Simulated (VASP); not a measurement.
# CdSe (F-43m) in VASP: notebook, part 2 of 2

VASP 6.6.1.

**4. G0W0 quasiparticle levels, LDA**

Contents of POSCAR:

```
CdSe
1.0
    0.0000000000      3.0702711986      3.0702711986
    3.0702711986      0.0000000000      3.0702711986
    3.0702711986      3.0702711986      0.0000000000
Cd Se
1 1
Direct
    0.0000000000      0.0000000000      0.0000000000
    0.2500000000      0.2500000000      0.2500000000
```

Contents of INCAR.step1:

```
SYSTEM = CdSe
  PREC = Accurate
  ENCUT = 500
  EDIFF = 1E-8
  ISMEAR = 0
  SIGMA = 0.01
  LREAL = .FALSE.
  LASPH = .TRUE.
  NELM = 60
  ALGO = Normal
  LWAVE = .TRUE.
  LCHARG = .FALSE.
  GGA = CA
```

Contents of INCAR.step2:

```
SYSTEM = CdSe
  PREC = Accurate
  ENCUT = 500
  EDIFF = 1E-8
  ISMEAR = 0
  SIGMA = 0.01
  LREAL = .FALSE.
  LASPH = .TRUE.
  NELM = 1
  ALGO = Exact
  LWAVE = .TRUE.
  LCHARG = .FALSE.
  GGA = CA
  NBANDS = 140
  LOPTICS = .TRUE.
  ISTART = 1
```

Contents of INCAR.step3:

```
SYSTEM = CdSe
  PREC = Accurate
  ENCUT = 500
  EDIFF = 1E-8
  ISMEAR = 0
  SIGMA = 0.01
  LREAL = .FALSE.
  LASPH = .TRUE.
  ALGO = EVGW0
  LWAVE = .FALSE.
  LCHARG = .FALSE.
  GGA = CA
  NELMGW = 1
  NBANDS = 140
  ENCUTGW = 100
  NOMEGA = 48
  PRECFOCK = Fast
  ISTART = 1
  NBANDSGW = 17
```

Contents of KPOINTS:

```
regular mesh
0
G
  5 5 5
  0 0 0
```

Potentials or basis: VASP PAW LDA potentials, release 64 (Cd_GW, Se_GW).

On the command line:

```sh
cat potpaw_LDA.64/Cd_GW/POTCAR potpaw_LDA.64/Se_GW/POTCAR > POTCAR
cp INCAR.step1 INCAR
mpirun -np 1 vasp_std > vasp.out
cp INCAR.step2 INCAR
mpirun -np 1 vasp_std > vasp.out
cp INCAR.step3 INCAR
mpirun -np 1 vasp_std > vasp.out
```

OUTCAR:

```text
SYSTEM = CdSe
   PREC = Accurate
   ENCUT = 500
   EDIFF = 1E-8
   ISMEAR = 0
   LREAL = .FALSE.
   LASPH = .TRUE.
   GGA = CA
   NELMGW = 1
   ENCUTGW = 100
   PRECFOCK = Fast
   ISTART = 1

 ion  position               nearest neighbor table
   1  0.000  0.000  0.000-   2 2.66   2 2.66   2 2.66   2 2.66
   2  0.250  0.250  0.250-   1 2.66   1 2.66   1 2.66   1 2.66

  LATTYP: Found a face centered cubic cell.
 ALAT       =     6.1405423972

  Lattice vectors:

 A1 = (   0.0000000000,   3.0702711986,   3.0702711986)
 A2 = (   3.0702711986,   0.0000000000,   3.0702711986)
 A3 = (   3.0702711986,   3.0702711986,   0.0000000000)

Analysis of symmetry for initial positions (statically):
=====================================================================
 Subroutine PRICEL returns:
 Original cell was already a primitive cell.

 Routine SETGRP: Setting up the symmetry group for a
 face centered cubic supercell.

 Subroutine GETGRP returns: Found 24 space group operations
 (whereof 24 operations were pure point group operations)
 out of a pool of 48 trial point group operations.

The static configuration has the point symmetry T_d .

Analysis of symmetry for dynamics (positions and initial velocities):
=====================================================================
 Subroutine PRICEL returns:
 Original cell was already a primitive cell.

 Routine SETGRP: Setting up the symmetry group for a
 face centered cubic supercell.

 Subroutine GETGRP returns: Found 24 space group operations
 (whereof 24 operations were pure point group operations)
 out of a pool of 48 trial point group operations.

The dynamic configuration has the point symmetry T_d .

 Subroutine INISYM returns: Found 24 space group operations
 (whereof 24 operations are pure point group operations),
 and found     1 'primitive' translations

----------------------------------------------------------------------------------------

                                     Primitive cell

  volume of cell :      57.8842

  direct lattice vectors                    reciprocal lattice vectors
     0.000000000  3.070271199  3.070271199    -0.162852063  0.162852063  0.162852063
     3.070271199  0.000000000  3.070271199     0.162852063 -0.162852063  0.162852063
     3.070271199  3.070271199  0.000000000     0.162852063  0.162852063 -0.162852063

  length of vectors
     4.342019169  4.342019169  4.342019169     0.282068048  0.282068048  0.282068048

  position of ions in fractional coordinates (direct lattice)
     0.000000000  0.000000000  0.000000000
     0.250000000  0.250000000  0.250000000

  ion indices of the primitive-cell ions
   primitive index   ion index
                 1           1
                 2           2

----------------------------------------------------------------------------------------

 KPOINTS: regular mesh

Automatic generation of k-mesh.
 Grid dimensions read from file:
 generate k-points for:    5    5    5

 Generating k-lattice:

  Cartesian coordinates                     Fractional coordinates (reciprocal lattice)
    -0.032570413  0.032570413  0.032570413     0.200000000  0.000000000  0.000000000
     0.032570413 -0.032570413  0.032570413     0.000000000  0.200000000  0.000000000
     0.032570413  0.032570413 -0.032570413     0.000000000  0.000000000  0.200000000

  Length of vectors
     0.056413610  0.056413610  0.056413610

  Shift w.r.t. Gamma in fractional coordinates (k-lattice)
     0.000000000  0.000000000  0.000000000

 Subroutine IBZKPT returns following result:
 ===========================================

 Found     10 irreducible k-points:

 Following reciprocal coordinates:
            Coordinates               Weight
  0.000000  0.000000  0.000000      1.000000
  0.200000  0.000000  0.000000      8.000000
  0.400000  0.000000  0.000000      8.000000
  0.200000  0.200000  0.000000      6.000000
  0.400000  0.200000  0.000000     24.000000
 -0.400000  0.200000  0.000000     24.000000
 -0.200000  0.200000  0.000000     12.000000
  0.400000  0.400000  0.000000      6.000000
 -0.400000  0.400000  0.000000     12.000000
 -0.400000  0.400000  0.200000     24.000000
   k-points           NKPTS =     10   k-points in BZ     NKDIM =    125   number of bands    NBANDS=    140
   number of dos      NEDOS =    301   number of ions     NIONS =      2
   total plane-waves  NPLWV =  32768
   dimension x,y,z NGX =    32 NGY =   32 NGZ =   32
   dimension x,y,z NGXF=    64 NGYF=   64 NGZF=   64
   ions per type =               1   1
   NGX,Y,Z   is equivalent  to a cutoff of  12.25, 12.25, 12.25 a.u.
   NGXF,Y,Z  is equivalent  to a cutoff of  24.50, 24.50, 24.50 a.u.
 SYSTEM =  CdSe
   PREC   = accura    normal or accurate (medium, high low for compatibility)
   ISTART =      1    job   : 0-new  1-cont  2-samecut
   ICHARG =      0    charge: 1-file 2-atom 10-const
   ISPIN  =      1    spin polarized calculation?
   LNONCOLLINEAR =      F non collinear calculations
   LSORBIT =      F    spin-orbit coupling
   LASPH  =      T    aspherical Exc in radial PAW
   ENCUT  =  500.0 eV  36.75 Ry    6.06 a.u.   7.92  7.92  7.92*2*pi/ulx,y,z
   NELM   =     60;   NELMIN=  2; NELMDL=  0     # of ELM steps
   EDIFF  = 0.1E-07   stopping-criterion for ELM
   LREAL  =      F    real-space projection
   EDIFFG = 0.1E-06   stopping-criterion for IOM
   NSW    =      0    number of steps for IOM
   IBRION =     -1    ionic relax: 0-MD 1-quasi-New 2-CG
   NFREE  =      0    steps in history (QN), initial steepest desc. (CG)
   ISIF   =      0    stress and relaxation
   ISYM   =      3    0-nonsym 1-usesym 2-fastsym
   POTIM  = 0.5000    time-step for ionic-motion
   TEBEG  =    0.0;   TEEND  =   0.0 temperature during run
   PSTRESS=    0.0 pullay stress
   NELECT =      18.0000    total number of electrons
   NUPDOWN=      -1.0000    fix difference up-down
   EMIN   =  10.00;   EMAX   =-10.00  energy-range for DOS
   EFERMI =   0.00;   METHOD = LEGACY
   ISMEAR =     0;   SIGMA  =   0.01  broadening in eV -4-tet -1-fermi 0-gaus
   EFERMI_NEDOS =   21; number of points for ismear=-14 and -15
   IALGO  =     38    algorithm
   IMIX   =      4    mixing-type and parameters
     AMIX     =   0.40;   BMIX     =  1.00
     AMIX_MAG =   1.60;   BMIX_MAG =  1.00
  volume/ion in A,a.u.               =      28.94       195.31
  Fermi-wavevector in a.u.,A,eV,Ry     =   1.109121  2.095935 16.737199  1.230149
  Thomas-Fermi vector in A             =   2.245657
   LORBIT       =      0    0 simple, 1 ext, 2 COOP (PROOUT), +10 PAW based schemes
   GGA     = CA    functional components
   LHFCALC =     T    Hartree Fock is set to
   PRECFOCK=fast      Normal, Fast or Accurate (Low or Medium for compatibility)
   ENCUT4O =  -1.0   cutoff for four orbital integrals eV
   NKREDX  =     1    reduce k-point grid by
   NKREDY  =     1    reduce k-point grid by
   NKREDZ  =     1    reduce k-point grid by
   AEXX    =    1.0000 exact exchange contribution
   HFSCREEN=    0.0000 screening length (either q_TF or 0.3 A-1)
   HFSCREENC=   0.0000 screening length for correlation (either q_TF or 0.3 A-1)
   ENCUTFOCK=  -1.0 apply spherical cutoff to Coloumb kernel
   IVDW    =     0    specifies the selected vdW correction
   LEPSILON=     F    determine dielectric tensor
   LRPA    =     F    only Hartree local field effects (RPA)
   LRPAFORCE           =     F    calculate RPA forces
   ENCUTGW             = 100.0    cutoff for response function in eV
   ENCUTGWSOFT         =  80.0    soft cutoff for Coulomb kernel in GW response function in eV
   ENCUTLF             =  -1.0    cutoff for local field effects
   NELMGW              =     1    number of iterations in solving QP/BSE equation
   NELMHF              =     1    number of iterations in the inner HF iteration
   NKREDLFX            =     1    NKREDLFY  =   1   NKREDLFZ  =   1
 non-spin polarized calculation
 Gauss-broadening in eV      SIGMA  =   0.01
  energy-cutoff  :      500.00
  volume of cell :       57.88
 maximum number of plane-waves:      1479
  NGX = 18; NGY = 18; NGZ = 18
   NGX = 15   NGY = 15   NGZ = 15
 maximum number of plane-waves:       137
 NGX is ok and might be reduce to    18

 QP shifts <psi_nk| G(iteration)W_0 |psi_nk>: iteration 1
 for sc-GW calculations column KS-energies equals QP-energies in previous step
 and V_xc(KS)=  KS-energies - (<T + V_ion + V_H > + <T+V_H+V_ion>^1  + <V_x>^1)

 k-point   1 :       0.0000    0.0000    0.0000
  band No.  KS-energies  QP-energies   sigma(KS)   V_xc(KS)     V^pw_x(r,r')   Z            occupation Imag(sigma)

      1     -10.7768     -10.8728     -12.7604     -12.6054     -19.6205       0.6189       2.0000       1.0065
      2      -6.1561      -7.7865     -17.6601     -15.2409     -22.8719       0.6739       2.0000       0.2705
      3      -6.1561      -7.7865     -17.6601     -15.2409     -22.8719       0.6739       2.0000       0.2705
      4      -6.1561      -7.7865     -17.6601     -15.2409     -22.8719       0.6739       2.0000       0.2705
      5      -5.8078      -7.5488     -18.0798     -15.5231     -23.1727       0.6809       2.0000       0.2204
      6      -5.8078      -7.5488     -18.0798     -15.5231     -23.1727       0.6809       2.0000       0.2204
[... 9 lines left out ...]
     16      12.7324      13.0354      -9.2459      -9.6649      -4.2473       0.7233       0.0000      -0.2556
     17      13.4825      13.6449      -7.1363      -7.3587      -1.9739       0.7303       0.0000      -0.3364
[... 172 lines left out ...]
      1     -10.3367     -10.5204     -13.4464     -13.1561     -20.0579       0.6331       2.0000       0.9455
      2      -5.9984      -7.6774     -17.8482     -15.3746     -23.0233       0.6787       2.0000       0.2584
      3      -5.9889      -7.6579     -17.8296     -15.3692     -23.0067       0.6783       2.0000       0.2624
      4      -5.8562      -7.5791     -17.9943     -15.4625     -23.1094       0.6805       2.0000       0.2318
      5      -5.7896      -7.5284     -18.0885     -15.5353     -23.1928       0.6810       2.0000       0.2228
      6      -5.4384      -7.0483     -17.8946     -15.5378     -22.9885       0.6831       2.0000       0.2667
[... 9 lines left out ...]
     16      15.0653      15.4873      -9.1853      -9.7630      -3.5745       0.7305       0.0000      -0.5107
     17      15.3504      15.7918      -9.1708      -9.7727      -3.4914       0.7334       0.0000      -0.5840
```

Run time: 12 min. Hardware: 1 thread of Intel Xeon Platinum 8259CL at 2.50GHz (Skylake/Cascade Lake), shared host; peak memory 0.68 GiB.

What came out:

```
Band gap on the k mesh, mean-field level : 0.29 eV, direct
Quasiparticle gap                        : 1.04 eV
Least direct quasiparticle gap           : 1.04 eV
```

Mean-field levels at points of the mesh, in eV from the valence-band top:
| k point | band 5 | band 6 | band 7 | band 8 | band 9 | band 10 | band 11 | band 12 | band 13 |
| --- | --- | --- | --- | --- | --- | --- | --- | --- | --- |
| (0.00, 0.00, 0.00) | -7.52 | -7.52 | 0.00 | 0.00 | 0.00 | 0.29 | 5.79 | 5.79 | 5.79 |

Caveat: screening cutoff and mesh are small and nothing is extrapolated, so the quasiparticle values aren't converged.

**5. Band structure, LDA**

POSCAR is that of step 4.

Contents of INCAR.step1:

```
SYSTEM = CdSe
PREC     = Accurate       ! precision mode
ENCUT    = 520            ! plane-wave cutoff, eV
EDIFF    = 1E-6           ! SCF threshold, eV
ISMEAR   = 0              ! smearing method
SIGMA    = 0.02           ! smearing width, eV
LREAL    = .FALSE.        ! projectors in reciprocal space
LASPH    = .TRUE.         ! aspherical terms in the spheres
NELM     = 60             ! most SCF steps
ALGO     = Fast           ! electronic algorithm
ISIF     = 2              ! what is computed and relaxed
LWAVE    = .FALSE.        ! write WAVECAR
LCHARG   = .TRUE.         ! write CHGCAR
```

Contents of KPOINTS.step1:

```
regular mesh
0
G
  8 8 8
  0 0 0
```

Contents of INCAR.step2:

```
SYSTEM = CdSe
PREC     = Accurate       ! precision mode
ENCUT    = 520            ! plane-wave cutoff, eV
EDIFF    = 1E-6           ! SCF threshold, eV
ISMEAR   = 0              ! smearing method
SIGMA    = 0.05           ! smearing width, eV
LREAL    = .FALSE.        ! projectors in reciprocal space
LASPH    = .TRUE.         ! aspherical terms in the spheres
NELM     = 60             ! most SCF steps
ALGO     = Fast           ! electronic algorithm
ISIF     = 2              ! what is computed and relaxed
LWAVE    = .FALSE.        ! write WAVECAR
LCHARG   = .FALSE.        ! write CHGCAR
ICHARG   = 11             ! starting density
```

Contents of KPOINTS.step2:

```
path GXWKGLUWLK,UX
20
line-mode
reciprocal
 0.0000000000  0.0000000000  0.0000000000  G
 0.5000000000  0.0000000000  0.5000000000  X

 0.5000000000  0.0000000000  0.5000000000  X
 0.5000000000  0.2500000000  0.7500000000  W

 0.5000000000  0.2500000000  0.7500000000  W
 0.3750000000  0.3750000000  0.7500000000  K

 0.3750000000  0.3750000000  0.7500000000  K
 0.0000000000  0.0000000000  0.0000000000  G

 0.0000000000  0.0000000000  0.0000000000  G
 0.5000000000  0.5000000000  0.5000000000  L

 0.5000000000  0.5000000000  0.5000000000  L
 0.6250000000  0.2500000000  0.6250000000  U

 0.6250000000  0.2500000000  0.6250000000  U
 0.5000000000  0.2500000000  0.7500000000  W

 0.5000000000  0.2500000000  0.7500000000  W
 0.5000000000  0.5000000000  0.5000000000  L

 0.5000000000  0.5000000000  0.5000000000  L
 0.3750000000  0.3750000000  0.7500000000  K

 0.6250000000  0.2500000000  0.6250000000  U
 0.5000000000  0.0000000000  0.5000000000  X
```

Potentials or basis: VASP PAW LDA potentials, release 64 (Cd, Se).

On the command line:

```sh
cat potpaw_LDA.64/Cd/POTCAR potpaw_LDA.64/Se/POTCAR > POTCAR
cp INCAR.step1 INCAR
cp KPOINTS.step1 KPOINTS
mpirun -np 1 vasp_std > vasp.out
cp INCAR.step2 INCAR
cp KPOINTS.step2 KPOINTS
mpirun -np 1 vasp_std > vasp.out
```

It took 39 s on 1 thread of Intel Xeon Platinum 8488C (Sapphire Rapids), shared host; peak memory 0.27 GiB.

The run converged. Its results:

* Band gap on the k mesh: 0.30 eV, direct
* Band gap along the path: 0.31 eV, direct

Levels at the corners of the path, in eV from the valence-band top:
```tsv
point	band 6	band 7	band 8	band 9	band 10	band 11	band 12	band 13
Γ	-7.50	0.00	0.00	0.00	0.31	5.79	5.79	5.79
X	-7.18	-4.03	-1.79	-1.79	2.99	3.58	8.75	9.85
X	-7.18	-4.03	-1.79	-1.79	2.99	3.58	8.75	9.85
W	-7.06	-3.94	-2.17	-2.14	4.80	5.05	6.23	7.41
W	-7.06	-3.94	-2.17	-2.14	4.80	5.05	6.23	7.41
K	-7.10	-3.97	-2.46	-1.47	3.53	4.95	7.99	8.37
K	-7.10	-3.97	-2.46	-1.47	3.53	4.95	7.99	8.38
Γ	-7.50	0.00	0.00	0.00	0.31	5.79	5.79	5.79
Γ	-7.50	0.00	0.00	0.00	0.31	5.79	5.79	5.79
L	-7.24	-4.31	-0.72	-0.72	2.16	6.31	6.31	7.11
L	-7.24	-4.31	-0.72	-0.72	2.16	6.31	6.31	7.11
U	-7.10	-3.97	-2.46	-1.47	3.53	4.95	7.99	8.39
U	-7.10	-3.97	-2.46	-1.47	3.53	4.95	7.99	8.37
W	-7.06	-3.94	-2.17	-2.14	4.80	5.05	6.23	7.41
W	-7.06	-3.94	-2.17	-2.14	4.80	5.05	6.23	7.41
L	-7.24	-4.31	-0.72	-0.72	2.16	6.31	6.31	7.11
L	-7.24	-4.31	-0.72	-0.72	2.16	6.31	6.31	7.11
K	-7.10	-3.97	-2.46	-1.47	3.53	4.95	7.99	8.38
U	-7.10	-3.97	-2.46	-1.47	3.53	4.95	7.99	8.39
X	-7.18	-4.03	-1.79	-1.79	2.99	3.58	8.75	9.85
```

Caveat: the log is that of the step along the path at fixed density, whose energy, stress, charges and moments have no meaning. As with any semilocal functional, this LDA gap is likely too small.

**6. Summary**

```tsv
task	level	potentials or basis	k mesh	cutoff (eV)	smearing	grid for exact exchange (PRECFOCK)	exchange at q = 0	cutoff of the response function	frequency points	empty bands	mesh quality	gap on the mesh (eV)
band structure	SCAN0	VASP PAW PBE potentials, release 64 (Cd, Se)	4 × 4 × 4	520	fermi-dirac 0.05 eV	Fast	truncated	-	-	-	coarse	2.35
evGW0 quasiparticle levels	PBE	VASP PAW PBE potentials, release 64 (Cd_GW, Se_GW)	4 × 4 × 4	500	gaussian 0.01 eV	-	-	100	64	194	coarse	-
G0W0 quasiparticle levels	LDA	VASP PAW LDA potentials, release 64 (Cd_GW, Se_GW)	5 × 5 × 5	500	gaussian 0.01 eV	-	-	100	48	131	not flagged	-
band structure	LDA	VASP PAW LDA potentials, release 64 (Cd, Se)	8 × 8 × 8	520	gaussian 0.02 eV	-	-	-	-	-	not flagged	0.30
```

Alike in all rows: no spin polarisation; cell as given.

Caveats: some runs use coarse meshes; screening cutoff and mesh are small and nothing is extrapolated, so the quasiparticle values aren't converged (some runs).

Total energies depend on the potentials used, so only differences within one code and one set of settings carry meaning.

A second look at the settings:

There is a warning in the output of one of the VASP runs behind these results (CdSe, GW on LDA, 5×5×5 mesh):

```
Automatic setting of frequency mesh for GW failed. Frequency mesh
properly not suitable for determining QP energies. Consider
increasing number of kpoints.
```

The frequency grid, with NOMEGA = 48 and OMEGAMAX left to VASP, is too coarse for a Kohn–Sham gap of 0.29 eV. The warning speaks of k-points, but it appears when OMEGAMAX/NOMEGA is more than about half the Kohn–Sham gap, and a denser frequency grid ends it on the same k mesh.

The run was repeated with these lines in the INCAR, and nothing else changed:

```
NOMEGA = 224
OMEGAMAX = 30
```

The warning no longer appears. A third run, with NOMEGA = 336, tests whether that is enough.

|  | first run | second run | third run |
| --- | --- | --- | --- |
| quasiparticle gap (eV) | 1.04 | 1.02 | 1.01 |

Here the coarse grid did little harm: the three gaps lie within 0.03 eV. That could only be known by checking. The k mesh, the bands and the response cutoff are unchanged, so this says nothing about their convergence.

All runs used VASP 6.6.1, the later ones in a build with local bug fixes that don't change this comparison. The second took 5.8 min on one core of an Intel Xeon 6975P-C, on a shared host.
